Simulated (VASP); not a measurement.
## Moving the functional in Be2Al5

The cell as given:

```
Be Al
1.0
     6.41056    0.00000    0.00000
     0.00000    6.41056    0.00000
     0.00000    0.00000    2.68806
Be Al
2 5
Direct
  0.50000 0.00000 0.00000
  0.00000 0.50000 0.00000
  0.79066 0.79066 0.50000
  0.20934 0.20934 0.50000
  0.20934 0.79066 0.50000
  0.79066 0.20934 0.50000
  0.50000 0.50000 0.50000
```

The cell comes from a database or a generator and needn't be the stable form of this composition.

Kept alike: task relaxation of cell and atoms; k mesh 3 × 3 × 7; occupations fermi-dirac, width 0.05 eV; no spin polarisation. Program: VASP, PAW files Al, Be, 600 eV. The mesh is that of the run's cell of 7 atoms. No spin-orbit coupling.

| functional | volume (Å³/atom) | first edge of the run's cell (Å) | third edge of the run's cell (Å) |
| --- | --- | --- | --- |
| AM05 | 15.460 | 6.316 | 2.713 |
| BLYP | 16.751 | 6.629 | 2.669 |
| LDA | 15.168 | 6.275 | 2.696 |
| PBE | 15.807 | 6.362 | 2.734 |
| PBEsol | 15.549 | 6.327 | 2.719 |
| PW91 | 15.894 | 6.371 | 2.741 |
| RPBE | - | 6.393 | 2.752 |
| optB88-vdW | 16.069 | 6.445 | 2.708 |
| rev-vdW-DF2 | 15.823 | 6.365 | 2.734 |
| revPBE | 16.044 | 6.390 | 2.750 |
| vdW-DF-cx | 15.833 | 6.363 | 2.737 |

The relaxations keep at least the cell's symmetry (P4/mmm). For a metal such a mesh leaves the last digits unconverged. Relaxations stop with a little pressure left, so the last digits of a volume or edge aren't settled. A dash stands where a model potential gives no energy or stress, or where a value looked faulty or was in doubt. Potentials were made for PBE (AM05, BLYP, PBE, PBEsol, PW91, RPBE, optB88-vdW, rev-vdW-DF2, revPBE, vdW-DF-cx); LDA (LDA).

Question: What does the functional change here?

Answer: The volume runs from 15.168 (LDA) to 16.751 Å³/atom (BLYP). From PBE: AM05 -0.347; BLYP +0.944; LDA -0.639; PBEsol -0.258; PW91 +0.087; optB88-vdW +0.262; rev-vdW-DF2 +0.016; revPBE +0.237; vdW-DF-cx +0.026. The first edge of the run's cell runs from 6.275 (LDA) to 6.629 Å (BLYP). From PBE: AM05 -0.046; BLYP +0.267; LDA -0.087; PBEsol -0.035; PW91 +0.009; RPBE +0.031; optB88-vdW +0.083; rev-vdW-DF2 +0.003; revPBE +0.028; vdW-DF-cx +0.001. The third edge of the run's cell runs from 2.669 (BLYP) to 2.752 Å (RPBE). From PBE: AM05 -0.021; BLYP -0.065; LDA -0.038; PBEsol -0.015; PW91 +0.007; RPBE +0.018; optB88-vdW -0.026; rev-vdW-DF2 +0.000; revPBE +0.016; vdW-DF-cx +0.003.

Time and hardware: 11 timed runs behind this (inputs of 7 atoms) needed 34 s to 5.1 min of wall time each (median 57 s), on one MPI rank of Intel Xeon 6975P-C (Granite Rapids). For example: LDA cell relaxation, 34 s; revPBE cell relaxation, 44 s; AM05 cell relaxation, 53 s; PBE cell relaxation, 58 s; optB88-vdW cell relaxation, 2.2 min; vdW-DF-cx cell relaxation, 5.1 min. Launch command: `mpirun -np 1 vasp_std > vasp.out`. Each time covers all that its run computed. The hosts were shared, so the times are rough.

A closer look at the VASP input:

The output of some of the VASP runs behind these results holds a warning:

```
Your highest band is occupied at some k-points! Unless you are
performing a calculation for an insulator or semiconductor, without
unoccupied bands, you have included TOO FEW BANDS!! Please increase
the parameter NBANDS in file INCAR to ensure that the highest band
is unoccupied at all k-points. It is always recommended to include
a few unoccupied bands to accelerate the convergence of
molecular-dynamics runs (even for insulators or semiconductors),
since the presence of unoccupied bands improves wavefunction
prediction and helps to suppress 'band-crossings'.
```

With so few bands the highest one wasn't always empty. A run without an empty band can't tell whether further states should be occupied, and if they should, its results are off.

Each run in the table below was done again with the change shown and all else as before. The warning no longer appears. No other runs are compared here.

| run | change | quantity | first run | second run |
| --- | --- | --- | --- | --- |
| Be2Al5, vdW-DF-cx, 3×3×7 mesh | NBANDS default → 19 | relaxed volume per atom (Å³) | 15.83 | 15.83 |
| Be2Al5, BLYP, 3×3×7 mesh | NBANDS default → 19 | relaxed volume per atom (Å³) | 16.75 | 16.75 |
| Be2Al5, AM05, 3×3×7 mesh | NBANDS default → 19 | relaxed volume per atom (Å³) | 15.46 | 15.46 |
| Be2Al5, PBE, 3×3×7 mesh | NBANDS default → 19 | relaxed volume per atom (Å³) | 15.81 | 15.81 |
| Be2Al5, rev-vdW-DF2, 3×3×7 mesh | NBANDS default → 19 | relaxed volume per atom (Å³) | 15.82 | 15.82 |
| Be2Al5, PBEsol, 3×3×7 mesh | NBANDS default → 19 | relaxed volume per atom (Å³) | 15.55 | 15.55 |
| Be2Al5, PW91, 3×3×7 mesh | NBANDS default → 19 | relaxed volume per atom (Å³) | 15.89 | 15.89 |
| Be2Al5, optB88-vdW, 3×3×7 mesh | NBANDS default → 19 | relaxed volume per atom (Å³) | 16.07 | 16.07 |

The values in the table hardly move, which could only be known by checking.

All runs used VASP 6.6.1, the later ones in a build with local bug fixes. The second runs took 77 s to 27 min each on one core of an Intel Xeon, on a shared host.
